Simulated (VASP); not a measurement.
Runs of VASP 6.6.1 on MgIF. The structure is that of space group P3m1 (No. 156), or close to it. The cells are those of the table. 

| task | level | potentials or basis | cell | cutoff (eV) | smearing | gap on the mesh (eV) | largest force (eV/Å) |
| --- | --- | --- | --- | --- | --- | --- | --- |
| single point | PBE | VASP PAW PBE potentials, release 64 (Mg, F, I) | a = 3.714, b = 3.714, c = 29.256 Å, angles 90.0, 90.0, 120.0°, 3 atoms | 520 | fermi-dirac 0.02 eV | 1.48 | (c) |
| relaxation of cell and atoms | PBE | VASP PAW PBE potentials, release 64 (Mg, F, I) | relaxed from a = 3.357, b = 3.357, c = 18.000 Å, angles 90.0, 90.0, 120.0°, 3 atoms | 600 | fermi-dirac 0.02 eV | 1.44 | - |
| single point | PBE | VASP PAW PBE potentials, release 64 (Mg, F, I) | a = 3.730, b = 3.730, c = 29.256 Å, angles 90.0, 90.0, 120.0°, 3 atoms | 520 | fermi-dirac 0.02 eV | 1.47 | (a) |
| single point | LDA | VASP PAW LDA potentials, release 64 (Mg, F, I) | a = 3.714, b = 3.714, c = 29.256 Å, angles 90.0, 90.0, 120.0°, 3 atoms | 520 | gaussian 0.01 eV | (b) | 0.26 |
| single point | PBEsol | VASP PAW PBE potentials, release 64 (Mg, F, I) | a = 3.679, b = 3.679, c = 29.256 Å, angles 90.0, 90.0, 120.0°, 3 atoms | 520 | fermi-dirac 0.02 eV | 1.33 | 0.01 |

Alike in all rows: no spin polarisation; k mesh 12 × 12 × 1.

Estimate the missing entries.

(a) 0.02; (b) 1.34; (c) 0.14.

Caveats: spin-orbit coupling is left out, which moves the levels of the heavy elements; the PAW data sets were made with another functional, which shifts forces and pressure a little (some runs).

A k mesh can miss the band edges, and the runs leave out spin-orbit coupling on I.

Wall times with 3 atoms in the input: LDA single point, 95 s; PBEsol single point, 1.8 min; PBE single point (2 runs), 2 min each; PBE cell relaxation, 19 min. They ran on one MPI rank of AMD EPYC 9R45 (Zen 5). Launch command: `mpirun -np 1 vasp_std > vasp.out`. Each time covers all that its run computed. The hosts were shared with other jobs.

Checking the settings:

A setting needs another look in one of the VASP runs behind these results (MgIF, PBE, 12×12×1 mesh). ISIF = 3 relaxes the whole cell, including the vector across the vacuum. That length has no physical value to relax to, so the relaxed volume means nothing, and if the vacuum shrinks the periodic images begin to interact. Only the in-plane vectors should relax.

The run was repeated with this line in the INCAR, all else as before:

```
LATTICE_CONSTRAINTS = .TRUE. .TRUE. .FALSE.
```

|  | first run | second run |
| --- | --- | --- |
| length of the vector across the vacuum (Å) | 13.346 | 18.000 |
| relaxed length of the first cell vector (Å) | 3.722 | 3.722 |
| relaxed length of the second cell vector (Å) | 3.722 | 3.722 |
| gap on the k mesh (eV) | 1.44 | 1.45 |

The first run's third vector and volume are artefacts of the relaxation. The in-plane vectors agree to 0.002 Å, so those stand.

Both runs used VASP 6.6.1, the later one in a build with local bug fixes that don't change this comparison. The second took 5.7 min on one core of an Intel Xeon 6975P-C, on a shared host.
